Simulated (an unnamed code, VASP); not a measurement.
# SiO2 (Stishovite) in two plane-wave programs, part 2 of 2

Aim: how closely do two programs agree when they are given the same cell, functional and k mesh? The cell is taken from a series of runs on this material, whose earlier steps may have relaxed, scaled, displaced or heated it; both programs get it as it stands.

VASP 6.6.1 and the unnamed code.

So far: The starting structure; VASP: G0W0 gap, PBE0 form with 50 % exact exchange with an exact-exchange share of 0.5.

## 3. The unnamed code: G0W0 gap, PBE0 form with 50 % exact exchange with an exact-exchange share of 0.5

Level of this step: the unnamed code beside VASP: G0W0 on Kohn-Sham DFT, plane waves, PBE0 form with 50 % exact exchange (unnamed code).

The unnamed code runs on its PAW soft_1 files.

The same cell, functional and mesh now go to the unnamed code, which takes its cutoff from its data sets.

File input.yaml:

```yaml
crystal:
  lattice:
    - [4.1773, 0.0, 0.0]
    - [0.0, 4.1773, 0.0]
    - [0.0, 0.0, 2.6652]
  atoms:
    - { symbol: Si, position: [0.0, 0.0, 0.0] }
    - { symbol: Si, position: [0.5, 0.5, 0.5] }
    - { symbol: O, position: [0.3059, 0.3059, 0.0] }
    - { symbol: O, position: [0.1941, 0.8059, 0.5] }
    - { symbol: O, position: [0.6941, 0.6941, 0.0] }
    - { symbol: O, position: [0.8059, 0.1941, 0.5] }
kpoints:
  mp_grid: { grid: [4, 4, 6] }
hamiltonian:
  xc: { exchange: pbe, correlation: pbe, exx: { coeff: 0.5 } }
  pseudopotentials: { kind: paw, paw: { folder: soft_1 } }
scf:
  occupations: { method: fixed }
gw:
  n_empty_bands: 194
  ecut_chi: 150.0
  qp_bands: [v2, c2]
  qp_kpoints: band_edges
  screening: { model: contour_deformation }
```

On the command line:

```console
$ dft run input.yaml --threads 3 --pin off --max-ram 92160MiB --backend cuda --events-out ev --progress --plain --runs-dir out --devices 1 --max-vram 13GiB
```

Numbers of over 12 decimals in the logs are rounded to 6 here.

The program printed:

```text
GPUs: using 1 of 1 available (devices: 1).
Engine: dft, x86_64-unknown-linux-gnu
Pseudopotentials: kind: paw
Pseudopotential: Si, paw, valence charge 4, recommended cutoff 420 eV (normal), soft_1/Si.paw
Pseudopotential: O, paw, valence charge 6, recommended cutoff 420 eV (normal), soft_1/O.paw
Functional definition: unnamed
  parameter a_1 = 0.5
  exchange = (1 - a_1)*pbe_x + a_1*exact_x
  correlation = pbe_c
davidson cushion auto → on  (no smearing: the cushion is to keep the highest requested band from converging to the state above it; pin scf.eigensolver.cushion to override)
device memory: the entry about to start is reckoned to put 0.6 GiB on a device that reports 48.0 GiB free (of which the cap on the GPU budget leaves the run 13.0 GiB)
GPU FFT provider: cuFFT
GPU libraries: cuBLAS 13.8.2, cuFFT 12.4.0, cuSOLVER 12.3.4
Crystal: 6 atoms, lattice volume = 46.507 Å³
Basis set: ecut = 420 eV, 913 PW (Γ)
Bands: 22, of which v1, the nominal top of the filled ones, is band 16 counted from 1 (15 counted from 0)
Symmetry: 16 space group operations
Space group: P42/mnm (ITA 136), of the structure as read, at distance tolerance 3.6e-5 Å
k-points: 24 of 96
Non-local potential: Si, projectors of the file, l = 0: 2, l = 1: 2, l = 2: 1
Non-local potential: O, projectors of the file, l = 0: 2, l = 1: 2, l = 2: 1
PAW form: soft (Blöchl's): semilocal exchange-correlation on the pseudo side does not see the compensation charge
PAW frozen core: Si, regenerated for the run's functional, and the local potential with it (the file was generated under x = pbe(κ = 0.804, μ = 0.219515), c = pbe(β = 0.066725))
PAW frozen core: O, regenerated for the run's functional, and the local potential with it (the file was generated under x = pbe(κ = 0.804, μ = 0.219515), c = pbe(β = 0.066725))
PAW one-centre angular grid: Si, 110 points (default); XC on 64 Gauss nodes
PAW one-centre angular grid: O, 110 points (default); XC on 64 Gauss nodes
Initial density: superposition of atomic densities (chi_scale 0.1, normalization cell, long waves kept (reshape's long-wave potential 0.00 eV rms))
Initial wavefunctions: pseudopotential atomic-orbital guess
GPU buffer pool allocated for 16200 grid points (all kernels)
GPU transforms: local potential and band sums: pruned to the plane-wave sphere, on 27×27×18
Functional: x = pbe(κ = 0.804, μ = 0.219515), c = pbe(β = 0.066725), warm-up for x = 0.5 pbe(κ = 0.804, μ = 0.219515) + 0.5 exact, c = pbe(β = 0.066725)
SCF iter   1: F=—  HF=-3549.214700 eV  |F-HF|=—  |Δ(HF+E_count)|=         —  Δρ=1.50e-1  dr2=8.37e0  ethr=1.00e-1  ⟨swp⟩=5.2  Hψ=1908  notcnv=0
preconditioner: auto → none  [insulator: Δε(μ)=6.788 eV  Ē_g=19.753 eV  n_scr=10 (ndim 8)  ℏωp=30.8 eV  f_vac=0.000]
iter 2 solved again at ethr=2.20e-3 eV; its pass at ethr=2.62e-2 eV (dr2=7.04e-1 eV) is discarded
SCF iter   2: F=—  HF=-3547.114448 eV  |F-HF|=—  |Δ(HF+E_count)|=    2.10e0  Δρ=6.51e-2  dr2=7.09e-1  ethr=2.20e-3  ⟨swp⟩=3.1  Hψ=2718  notcnv=0  defer=3
SCF iter   3: F=—  HF=-3546.971216 eV  |F-HF|=—  |Δ(HF+E_count)|=   1.43e-1  Δρ=2.40e-2  dr2=8.88e-2  ethr=2.20e-3  ⟨swp⟩=3.0  Hψ=1233  notcnv=0
SCF iter   4: F=—  HF=-3547.008416 eV  |F-HF|=—  |Δ(HF+E_count)|=   3.72e-2  Δρ=3.24e-3  dr2=4.31e-3  ethr=2.78e-4  ⟨swp⟩=3.1  Hψ=1332  notcnv=0
SCF iter   5: F=-3547.007536 eV  HF=-3547.007537 eV  |F-HF|=4.62e-7  |Δ(HF+E_count)|=   8.80e-4  Δρ=2.50e-4  dr2=1.14e-5  ethr=1.35e-5  ⟨swp⟩=3.8  Hψ=1505  notcnv=0  defer=2
SCF 1 stopped early in 5 iterations: F = -3547.007536 eV  dr2 = 1.14e-5
  greatest PAW one-centre occupation: 0.859 electrons in one spin orbital (limit 2), on the O atom at site 5 (counted from 0), in its partial waves of l = 0
device memory: the entry about to start is reckoned to put 1.1 GiB on a device that reports 48.0 GiB free (of which the cap on the GPU budget leaves the run 13.0 GiB)
GPU FFT provider: cuFFT
GPU libraries: cuBLAS 13.8.2, cuFFT 12.4.0, cuSOLVER 12.3.4
Initial density: handed on by an earlier stage of this run
Initial wavefunctions: those handed on with the density
GPU buffer pool allocated for 16200 grid points (all kernels)
GPU transforms: local potential and band sums: pruned to the plane-wave sphere, on 27×27×18
Functional: x = 0.5 pbe(κ = 0.804, μ = 0.219515) + 0.5 exact, c = pbe(β = 0.066725)
Exchange kernel: α = 0.5000, full range, Wigner–Seitz truncation, v(0) = 9290.6641 eV·Å³, q-mesh 4×4×6, nearest image of the exchange supercell L = 15.99 Å, pair-density grid 30×30×18, without the augmentation charges, whose exchange is taken in its separable form by FFT convolution over the k-point mesh (the finest that the files' search goes to), smooth part of the exact exchange by density-matrix convolution in up to 1.22 GiB of GPU memory as planned if the GPU has room (build and FFT work areas not counted)
Frozen-core exchange: fock
[...]
SCF iter   5: F=—  HF=-3550.378787 eV  |F-HF|=—  |Δ(HF+E_count)|=   1.02e-3  Δρ=1.90e-4  dr2=6.45e-4  ethr=3.56e-7  ⟨swp⟩=4.0  Hψ=1956  notcnv=0
SCF iter   6: F=—  HF=-3550.382065 eV  |F-HF|=—  |Δ(HF+E_count)|=   3.28e-3  Δρ=7.40e-4  dr2=2.70e-4  ethr=3.00e-8  ⟨swp⟩=6.4  Hψ=2483  notcnv=0  defer=5
[...]
the search or the solves at the SCF's close seem to have found levels that the self-consistency loop had missed (the run counts 1). By its estimate they hold under 1e-12 electrons; where the run keeps them, the occupations were computed again with them
device memory: the entry about to start is reckoned to put 1.1 GiB on a device that reports 55.4 GiB free (of which the cap on the GPU budget leaves the run 13.0 GiB)
NSCF: frozen V_eff on 24 k-points
Exchange-term sweep: 0 of 24 (spin, k) points
Exchange-term sweep: 2 of 24 (spin, k) points
Exchange-term sweep: 3 of 24 (spin, k) points
Exchange-term sweep: 4 of 24 (spin, k) points
Exchange-term sweep: 5 of 24 (spin, k) points
Exchange-term sweep: 6 of 24 (spin, k) points
Exchange-term sweep: 8 of 24 (spin, k) points
Exchange-term sweep: 9 of 24 (spin, k) points
Exchange-term sweep: 10 of 24 (spin, k) points
Exchange-term sweep: 11 of 24 (spin, k) points
Exchange-term sweep: 12 of 24 (spin, k) points
Exchange-term sweep: 14 of 24 (spin, k) points
Exchange-term sweep: 15 of 24 (spin, k) points
Exchange-term sweep: 16 of 24 (spin, k) points
Exchange-term sweep: 17 of 24 (spin, k) points
Exchange-term sweep: 18 of 24 (spin, k) points
Exchange-term sweep: 20 of 24 (spin, k) points
Exchange-term sweep: 21 of 24 (spin, k) points
Exchange-term sweep: 22 of 24 (spin, k) points
Exchange-term sweep: 23 of 24 (spin, k) points
Exchange-term sweep: 24 of 24 (spin, k) points
G₀W₀ screening: q 1/24
[... further progress lines ...]
hybrid SCF converged: 2 outer / 11 inner (+5 warm-up), last move |dexx| = 1.49e-5 eV, tail = 4.38e-7 eV
Stability not checked: this state was not tested for a lower state beside it, because the functional holds exact exchange (a hybrid, or Hartree-Fock), whose exchange loop this test does not read (fock_operator; see scf.lower_state_search)
Free energy (F): -3550.383156 eV
Frozen-core exchange: fock
Harris-Foulkes:  -3550.383156 eV  (|F-HF|=2.72e-9)
Internal energy: -3550.383156 eV  (E = F + TS)
E sigma→0 (E₀):  -3550.383156 eV
Fermi energy:    6.949232 eV
--- Per-component energies (eV) ---
  E_band       = -80.987358
  E_kinetic    = 796.088408
  E_local      = -1200.983091  (includes V_loc(G=0)·N_el)
  E_nonlocal   = 238.794914
  E_hartree    = 444.065152
  E_xc         = -221.382705
  E_vxc        = -256.987106  (∫ρ·V_xc dr)
  E_exx        = -212.975342  (= α·E_x^exact, valence–valence)
  E_paw        = -1653.376971  (= ΣΔE_a)
  E_vpaw       = -120.080678  (= ΣTr[D̂ρ^β])
  E_aug_tail   = 0.003116  (compensation charges beyond the density's cutoff)
  E_ewald      = -1740.190554
  E_core_change = -0.426081  (= ΣΔE_core)
  E_smearing   = -0.000000  (= −TS)
  E_closure    = -0.000000  (closes the sum)
  Σ components = -3550.383156   (vs F -3550.383156, Δ=0.00e0)
--- Band table (eV; the first three rows and the last of 24) ---
  k-point 0: bands = [... 12 lower, 4.6402, 6.1775, 6.1775, 6.9492, 18.4500, 19.3380, 21.3139, 21.3139]
  k-point 1: bands = [... 12 lower, 3.3984, 5.8512, 5.8512, 6.5560, 19.7443, 21.4179, 22.8779, 23.0037]
  k-point 2: bands = [... 12 lower, 1.7279, 4.8654, 4.8654, 5.3319, 21.0521, 23.7313, 23.9007, 25.7331]
  k-point 23: bands = [... 12 lower, 5.1008, 5.1008, 5.1657, 5.1657, 20.0956, 20.0956, 23.9054, 23.9054]
  guard bands above this table: 2 of the run's 22 bands. The solve was not asked for them (output.publish_guard_bands: true or output.eigenvalues: true publishes all)
--- G₀W₀: contour deformation, 5 samples at zero and on the imaginary axis and 2 off it, 96 q-points, 194 empty bands' worth ---
  eigenvalues of the whole cell's RPA ε∞ on this k-mesh (on a slab, of 1 + 4πα/V) = 2.4461, 2.4461, 2.5543; static W/v taken at q = 0 is 0.402638
  gw.qp_kpoints: band_edges: 5 of 24 stored k-points solved, in 1 pass; an edge of the gap read off the rows below is read off those points alone
    valence top: of the k-points left out ik 5 came nearest to being solved in a further pass, in band 16 (counted from 1, as in the quasiparticle table): it holds the edge there only if its correction is more favourable than any solved in that band by at least 0.654 eV; those differ by 0.118 eV
    conduction bottom: of the k-points left out ik 12 came nearest to being solved in a further pass, in band 17 (counted from 1, as in the quasiparticle table): it holds the edge there only if its correction is more favourable than any solved in that band by at least 1.107 eV; those differ by 0.141 eV
    ik  band        ε_KS         Σx   Σc(E_QP)       V_xc       Z   E_QP_lin       E_QP  E_QP is
     0    15      6.1775   -27.8319     3.4592   -25.5499  0.8666     7.3509     7.3546  root
     0    16      6.9492   -28.2766     3.7034   -25.8405  0.8640     8.2121     8.2166  root
     0    17     18.4500   -13.1394    -3.8341   -17.1095  0.8895    18.5860    18.5859  root
     0    18     19.3380    -7.1979    -3.9087   -11.0337  0.9021    19.2652    19.2652  root
     1    15      5.8512   -27.6427     3.4842   -25.3240  0.8661     7.0129     7.0167  root
     1    16      6.5560   -27.9789     3.7163   -25.5052  0.8638     7.7942     7.7986  root
     1    17     19.7443   -13.4591    -3.9033   -17.5397  0.8859    19.9216    19.9216  root
     1    18     21.4179    -8.4436    -4.0386   -12.4709  0.8942    21.4065    21.4065  root
     4    15      6.0361   -27.7659     3.4936   -25.4514  0.8660     7.2114     7.2152  root
     4    16      6.4600   -27.9214     3.6843   -25.4761  0.8639     7.6945     7.6990  root
     4    17     19.3989   -13.0679    -3.8658   -17.0829  0.8876    19.5482    19.5481  root
     4    18     19.9423    -7.5936    -3.9509   -11.4864  0.8999    19.8842    19.8842  root
    20    15      4.3614   -26.7916     3.8034   -24.1380  0.8608     5.5070     5.5113  root
    20    16      4.3614   -26.7916     3.8034   -24.1380  0.8608     5.5070     5.5113  root
    20    17     20.4052   -10.1847    -4.0489   -14.2700  0.8921    20.4417    20.4416  root
    20    18     20.4052   -10.1847    -4.0489   -14.2700  0.8921    20.4417    20.4416  root
    23    15      5.1657   -27.4645     3.8036   -24.8501  0.8616     6.3505     6.3548  root
    23    16      5.1657   -27.4645     3.8036   -24.8501  0.8616     6.3505     6.3548  root
    23    17     20.0956   -11.1236    -3.9401   -15.1830  0.8923    20.2148    20.2148  root
    23    18     20.0956   -11.1236    -3.9401   -15.1830  0.8923    20.2148    20.2148  root
```

The job ended after 50 s (1 × NVIDIA H100 80GB HBM3 (shared by up to 6 runs) with 3 threads of AMD EPYC 7R13 (Zen 3), shared host; peak memory 1.5 GiB).

## 4. Side by side

Known differences besides the potentials themselves: exact exchange at q = 0 is treated differently, which shows on coarse meshes; VASP keeps PBE cores, the unnamed code makes them for the functional; fixed occupations in the unnamed code, narrow Gaussian smearing in VASP; the cutoff is 420 eV in the unnamed code and 440 eV in VASP; the unnamed code integrates over frequency by contour deformation, VASP on a grid of NOMEGA points; the unnamed code's G0W0 levels solve the quasiparticle equation, VASP's are linearised. Total energies have different zeros and are not compared.

The two programs side by side:

```
                   quantity  unnamed  VASP  difference
  G0W0 gap on the mesh (eV)   10.37  10.31       +0.06
Kohn-Sham gap under it (eV)   11.50  11.49       +0.01
```

## 5. Summary of results

```yaml
difference_in_g0w0_gap_on_the_mesh_g0w0_gap_pbe0_form_with_50_exact_exchange_with_an_exact_exchange_share_of_0p5: 0.055 eV
```

What this shows: The difference in G0W0 gap on the mesh is 0.055 eV (G0W0 gap, PBE0 form with 50 % exact exchange with an exact-exchange share of 0.5). Such differences can come from data sets, numerical settings and the points named under the comparisons, not from the functional's error against experiment.

[Lines on the potential files, build, host, timing and source positions are cut from VASP's logs without a mark.]

[Logs are printed without paths, hosts, clocks, repeated set-up lines and the standing remarks that a program may print on its own settings, such as how far it seeks lower states.]

[Hosts, paths, dates, database ids (printed as entryN), source tags and the programs' standing remarks are cut or masked in the printed files.]
